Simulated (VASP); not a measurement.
# SnO2 (P4_2/mnm) in VASP: dielectric tensor with r2SCAN

Aim: the dielectric tensor of SnO2 with r2SCAN.

Everything below comes from runs of VASP 6.6.1. Logs are shortened: lines on timing, memory, paths and dates and some standing lists are left out, and cuts for length are marked.

## (1) The cell of the first run

It takes space group P4_2/mnm (No. 136, tetragonal). The conventional cell has a = 4.761 Å, b = 4.761 Å, c = 3.328 Å, α = 90.00°, β = 90.00°, γ = 90.00°. Within 2.7 Å of Sn (site symmetry mmm) lie 6 O at 2.07 to 2.11 Å. O (site symmetry m2m) has 3 Sn at 2.07 to 2.11 Å and 1 O at 2.60 Å within 2.7 Å.

## (2) Dielectric tensor, r2SCAN (uniaxial z strain +4.0%)

Input file INCAR:

```
SYSTEM = SnO2
PREC     = Accurate       ! precision mode
ENCUT    = 520            ! plane-wave cutoff, eV
EDIFF    = 1E-8           ! SCF threshold, eV
ISMEAR   = 0              ! smearing method
SIGMA    = 0.01           ! smearing width, eV
LREAL    = .False.        ! projectors in reciprocal space
LASPH    = .True.         ! aspherical terms in the spheres
NELM     = 60             ! most SCF steps
ALGO     = Normal         ! electronic algorithm
ISIF     = 2              ! what is computed and relaxed
LWAVE    = .False.        ! write WAVECAR
LCHARG   = .False.        ! write CHGCAR
METAGGA  = R2SCAN         ! meta-GGA
LMIXTAU  = .True.       
LCALCEPS = .True.       
KPAR     = 4
```

Input file KPOINTS:

```
Automatic mesh
0
Gamma
  4 4 6
  0 0 0
```

Input file POSCAR:

```
SnO2
1.0
    4.7605737245      0.0000000000      0.0000000000
    0.0000000000      4.7605737245      0.0000000000
    0.0000000000      0.0000000000      3.3280834819
Sn O
2 4
Direct
    0.0000000000      0.0000000000      0.0000000000
    0.5000000000      0.5000000000      0.5000000000
    0.3071497474      0.3071497474      0.0000000000
    0.1928502526      0.8071497474      0.5000000000
    0.8071497474      0.1928502526      0.5000000000
    0.6928502526      0.6928502526      0.0000000000
```

Potentials or basis: VASP PAW PBE potentials, release 64 (Sn_d, O).

On the command line:

```bash
$ cat potpaw_PBE.64/Sn_d/POTCAR potpaw_PBE.64/O/POTCAR > POTCAR
$ mpirun -np 4 vasp_std > vasp.out
```

OUTCAR:

```text
SYSTEM = SnO2
   PREC = Accurate
   ENCUT = 520
   EDIFF = 1E-8
   ISMEAR = 0
   LREAL = .False.
   LASPH = .True.
   NELM = 60
   ISIF = 2
   METAGGA = R2SCAN

 ion  position               nearest neighbor table
   1  0.000  0.000  0.000-   3 2.07   6 2.07   5 2.11   4 2.11   4 2.11   5 2.11   2 3.76   2 3.76
                             2 3.76   2 3.76   2 3.76   2 3.76   2 3.76   2 3.76
   2  0.500  0.500  0.500-   4 2.07   5 2.07   3 2.11   6 2.11   3 2.11   6 2.11   1 3.76   1 3.76
                             1 3.76   1 3.76   1 3.76   1 3.76   1 3.76   1 3.76
   3  0.307  0.307  0.000-   1 2.07   2 2.11   2 2.11
   4  0.193  0.807  0.500-   2 2.07   1 2.11   1 2.11
   5  0.807  0.193  0.500-   2 2.07   1 2.11   1 2.11
   6  0.693  0.693  0.000-   1 2.07   2 2.11   2 2.11

  LATTYP: Found a simple tetragonal cell.
 ALAT       =     4.7605737245
 C/A-ratio  =     0.6990929402

  Lattice vectors:

 A1 = (   4.7605737245,   0.0000000000,   0.0000000000)
 A2 = (   0.0000000000,   4.7605737245,   0.0000000000)
 A3 = (   0.0000000000,   0.0000000000,   3.3280834819)

Analysis of symmetry for initial positions (statically):
=====================================================================
 Subroutine PRICEL returns:
 Original cell was already a primitive cell.

 Routine SETGRP: Setting up the symmetry group for a
 simple tetragonal supercell.

 Subroutine GETGRP returns: Found 16 space group operations
 (whereof  8 operations were pure point group operations)
 out of a pool of 16 trial point group operations.

The static configuration has the point symmetry D_2h.
 The point group associated with its full space group is D_4h.

Analysis of symmetry for dynamics (positions and initial velocities):
=====================================================================
 Subroutine PRICEL returns:
 Original cell was already a primitive cell.

 Routine SETGRP: Setting up the symmetry group for a
 simple tetragonal supercell.

 Subroutine GETGRP returns: Found 16 space group operations
 (whereof  8 operations were pure point group operations)
 out of a pool of 16 trial point group operations.

The dynamic configuration has the point symmetry D_2h.
 The point group associated with its full space group is D_4h.

 Subroutine INISYM returns: Found 16 space group operations
 (whereof  8 operations are pure point group operations),
 and found     1 'primitive' translations

----------------------------------------------------------------------------------------

                                     Primitive cell

  volume of cell :      75.4246

  direct lattice vectors                    reciprocal lattice vectors
     4.760573725  0.000000000  0.000000000     0.210058715  0.000000000  0.000000000
     0.000000000  4.760573725  0.000000000     0.000000000  0.210058715  0.000000000
     0.000000000  0.000000000  3.328083482     0.000000000  0.000000000  0.300473232

  length of vectors
     4.760573725  4.760573725  3.328083482     0.210058715  0.210058715  0.300473232

  position of ions in fractional coordinates (direct lattice)
     0.000000000  0.000000000  0.000000000
     0.500000000  0.500000000  0.500000000
     0.307149747  0.307149747  0.000000000
     0.192850253  0.807149747  0.500000000
     0.807149747  0.192850253  0.500000000
     0.692850253  0.692850253  0.000000000

  ion indices of the primitive-cell ions
   primitive index   ion index
                 1           1
                 2           2
                 3           3
                 4           4
                 5           5
                 6           6

----------------------------------------------------------------------------------------

 KPOINTS: Automatic mesh

Automatic generation of k-mesh.
 Grid dimensions read from file:
 generate k-points for:    4    4    6

[... 59 lines left out ...]
   LASPH  =      T    aspherical Exc in radial PAW
   ENCUT  =  520.0 eV  38.22 Ry    6.18 a.u.   8.85  8.85  6.19*2*pi/ulx,y,z
   NELM   =     60;   NELMIN=  2; NELMDL= -5     # of ELM steps
   EDIFF  = 0.1E-07   stopping-criterion for ELM
   LREAL  =      F    real-space projection
   EDIFFG = 0.1E-06   stopping-criterion for IOM
   NSW    =      0    number of steps for IOM
   IBRION =     -1    ionic relax: 0-MD 1-quasi-New 2-CG
   NFREE  =      0    steps in history (QN), initial steepest desc. (CG)
   ISIF   =      2    stress and relaxation
   ISYM   =      2    0-nonsym 1-usesym 2-fastsym
   POTIM  = 0.5000    time-step for ionic-motion
   TEBEG  =    0.0;   TEEND  =   0.0 temperature during run
   PSTRESS=    0.0 pullay stress
   NELECT =      52.0000    total number of electrons
   NUPDOWN=      -1.0000    fix difference up-down
   EMIN   =  10.00;   EMAX   =-10.00  energy-range for DOS
   EFERMI =   0.00;   METHOD = LEGACY
   ISMEAR =     0;   SIGMA  =   0.01  broadening in eV -4-tet -1-fermi 0-gaus
   EFERMI_NEDOS =   21; number of points for ismear=-14 and -15
   IALGO  =     38    algorithm
   IMIX   =      4    mixing-type and parameters
     AMIX     =   0.40;   BMIX     =  1.00
     AMIX_MAG =   1.60;   BMIX_MAG =  1.00
  volume/ion in A,a.u.               =      12.57        84.83
  Fermi-wavevector in a.u.,A,eV,Ry     =   1.446233  2.732985 28.457818  2.091591
  Thomas-Fermi vector in A             =   2.564325
   LORBIT       =      0    0 simple, 1 ext, 2 COOP (PROOUT), +10 PAW based schemes
   METAGGA = R2SCAN    functional components
   LHFCALC =     F    Hartree Fock is set to
   AEXX    =    0.0000 exact exchange contribution
   IVDW    =     0    specifies the selected vdW correction
   LEPSILON=     F    determine dielectric tensor
   LRPA    =     F    only Hartree local field effects (RPA)
   LRPA       =     F
 non-spin polarized calculation
 Gauss-broadening in eV      SIGMA  =   0.01
  energy-cutoff  :      520.00
  volume of cell :       75.42
 maximum number of plane-waves:      2056
 NGX is ok and might be reduce to    36
   NGX = 17   NGY = 17   NGZ = 13

 Total electronic dipole moment: p[elc]=(     4.77367    -4.76057    -3.32808 ) |e| Angst

 number of electron      52.0000006 magnetization

 Free energy of the ion-electron system (eV)
  ---------------------------------------------------
  ext. energy  EPLUGINS =         0.00000000
  ---------------------------------------------------
  free energy    TOTEN  =       -84.47849667 eV

  energy without entropy =      -84.47849667  energy(sigma->0) =      -84.47849667

 E-fermi :   5.1883     XC(G=0): -11.7603

 val. band max:        5.1179638616   @ k =   0.0000   0.0000   0.0000
 cond. band min:   10000.0000000000   @ k =   0.0000   0.0000   0.0000
 fundamental gap:   9994.8820361384
 Fermi energy:         5.1883149551

 k-point     1 :       0.0000    0.0000    0.0000
  band No.  band energies     occupation
      1     -16.5285      2.00000
      2     -15.6613      2.00000
      3     -15.5128      2.00000
      4     -15.5128      2.00000
      5     -15.4988      2.00000
      6     -15.4985      2.00000
[... 805 lines left out ...]
     30   10000.0000      0.00000
     31   10000.0000      0.00000

------------------------ aborting loop because EDIFF is reached ----------------------------------------

            Ionic dipole moment: p[ion]=(   -33.32402   -33.32402   -43.26509 ) |e| Angst

 Total electronic dipole moment: p[elc]=(     4.76057     4.76057    -3.31344 ) |e| Angst

 MACROSCOPIC STATIC DIELECTRIC TENSOR (including local field effects)
 ------------------------------------------------------
           4.142134    -0.000000     0.000000
           0.000000     4.142134     0.000000
           0.000000     0.000000     4.512417
 ------------------------------------------------------

 PIEZOELECTRIC TENSOR (including local field effects) (e Angst)
          XX          YY          ZZ          XY          YZ          ZX
  --------------------------------------------------------------------------------
  x     0.00000     0.00000     0.00000     0.00000     0.00000     0.00000
  y     0.00000     0.00000     0.00000     0.00000     0.00000     0.00000
  z     0.00000     0.00000     0.00000     0.00000     0.00000     0.00000

 PIEZOELECTRIC TENSOR (including local field effects) (C/m^2)
          XX          YY          ZZ          XY          YZ          ZX
  --------------------------------------------------------------------------------
  x     0.00000     0.00000     0.00000     0.00000     0.00000     0.00000
  y     0.00000     0.00000     0.00000     0.00000     0.00000     0.00000
  z     0.00000     0.00000     0.00000     0.00000     0.00000     0.00000

 BORN EFFECTIVE CHARGES (including local field effects) (in |e|, cummulative output)
 ---------------------------------------------------------------------------------
 ion    1
    1     4.09364     0.36549     0.00000
    2     0.36549     4.09364     0.00000
    3     0.00000     0.00000     4.57417
 ion    2
    1     4.09364    -0.36549     0.00000
    2    -0.36549     4.09364     0.00000
    3     0.00000     0.00000     4.57417
 ion    3
    1    -2.04682    -0.67830     0.00000
    2    -0.67830    -2.04682     0.00000
    3     0.00000     0.00000    -2.28708
 ion    4
    1    -2.04682     0.67830     0.00000
    2     0.67830    -2.04682     0.00000
    3     0.00000     0.00000    -2.28708
 ion    5
    1    -2.04682     0.67830     0.00000
    2     0.67830    -2.04682     0.00000
    3     0.00000     0.00000    -2.28708
 ion    6
    1    -2.04682    -0.67830     0.00000
    2    -0.67830    -2.04682     0.00000
    3     0.00000     0.00000    -2.28708

  FORCE on cell =-STRESS in cart. coord.  units (eV):
  Direction    XX          YY          ZZ          XY          YZ          ZX
  --------------------------------------------------------------------------------------
  -------------------------------------------------------------------------------------
  Total       -2.2092174     -2.2092174     -6.6676712     -0.0000000      0.0000000      0.0000000
  in kB      -46.9284537    -46.9284537   -141.6354468     -0.0000000      0.0000000      0.0000000
  external PRESSURE =     -78.4974514 kB  Pullay stress =       0.0000000 kB

 VOLUME and BASIS-vectors are now :
 -----------------------------------------------------------------------------
  energy-cutoff  :      520.00
  volume of cell :       75.42
      direct lattice vectors                 reciprocal lattice vectors
     4.760573725  0.000000000  0.000000000     0.210058715  0.000000000  0.000000000
     0.000000000  4.760573725  0.000000000     0.000000000  0.210058715  0.000000000
     0.000000000  0.000000000  3.328083482     0.000000000  0.000000000  0.300473232

 POSITION                                       TOTAL-FORCE (eV/Angst)
 -----------------------------------------------------------------------------------
      0.00000      0.00000      0.00000         0.000000     -0.000000      0.000000
      2.38029      2.38029      1.66404         0.000000     -0.000000      0.000000
      1.46221      1.46221      0.00000        -0.005814     -0.005814     -0.000000
      0.91808      3.84250      1.66404         0.005814     -0.005814      0.000000
      3.84250      0.91808      1.66404        -0.005814      0.005814      0.000000
      3.29836      3.29836      0.00000         0.005814      0.005814      0.000000
 -----------------------------------------------------------------------------------
    total drift:                                0.000000      0.000000      0.000000

  FREE ENERGIE OF THE ION-ELECTRON SYSTEM (eV)
  ---------------------------------------------------
  free  energy   TOTEN  =       -84.4784966728 eV

  energy  without entropy=      -84.4784966728  energy(sigma->0) =      -84.47849667
```

Wall time 26 min (4 MPI ranks of Oxide Virtual Turin-like, shared host); peak memory 0.43 GiB.

What came out:

```
Band gap on the k mesh                  : 1.22 eV
Electronic dielectric tensor (diagonal) : 4.14, 4.14, 4.51
Born charges (mean of the diagonal)     : Sn +4.25; O -2.13 e
```

Electronic dielectric tensor:
```
4.14 0.00 0.00
0.00 4.14 0.00
0.00 0.00 4.51
```

Born effective charge tensors (e):
atom 1, Sn
```
4.09 0.37 0.00
0.37 4.09 0.00
0.00 0.00 4.57
```
atom 2, Sn
```
 4.09 -0.37  0.00
-0.37  4.09  0.00
 0.00  0.00  4.57
```
atom 3, O
```
-2.05 -0.68  0.00
-0.68 -2.05  0.00
 0.00  0.00 -2.29
```
atom 4, O
```
-2.05  0.68  0.00
 0.68 -2.05  0.00
 0.00  0.00 -2.29
```
atom 5, O
```
-2.05  0.68  0.00
 0.68 -2.05  0.00
 0.00  0.00 -2.29
```
atom 6, O
```
-2.05 -0.68  0.00
-0.68 -2.05  0.00
 0.00  0.00 -2.29
```

Dipole moments of the cell (e·Å, modulo the quantum; the electronic one includes what the last applied field induces): ionic -33.324, -33.324, -43.265; electronic 4.761, 4.761, -3.313

Caveat: the cell differs from its parent crystal (uniaxial z strain +4.0%); the structure was generated, so it needn't be the stable form of SnO2; the PAW data sets were made with another functional, which shifts forces and pressure a little; spin-orbit coupling is left out, which moves the levels of the heavy elements.

Where the log of VASP gives a gap of about 10000 eV, its empty bands hold a placeholder energy. The results here don't use that gap.

A closer look at the VASP input:

There is a warning in the output of the VASP run above:

```
One or more components of EFIELD_PEAD are too large for comfort. In
all probability, you are too near to the onset of Zener tunneling.
Possible SOLUTIONS:
) Choose a smaller electric field.
) Use a less dense grid of k-points.
```

The finite field is too strong for this gap and k mesh. Near the onset of Zener tunnelling the polarised state is no longer stable, and the response needn't be linear. A weaker field also needs a tight EDIFF, as the signal shrinks with it.

So the calculation was run again with this line in the INCAR, and nothing else changed:

```
EFIELD_PEAD = 0.002 0.002 0.002
```

The warning no longer appears.

|  | first run | second run |
| --- | --- | --- |
| electronic dielectric constant, mean of the diagonal | 4.27 | 4.22 |
| largest Born charge in size, mean of the diagonal (e) | 4.25 | 4.25 |

Here the values hardly move, which could only be known by checking.

Both runs used VASP 6.6.1, the later one in a build with local bug fixes. The second took 21 min on one core of an Intel Xeon 6975P-C, on a shared host.
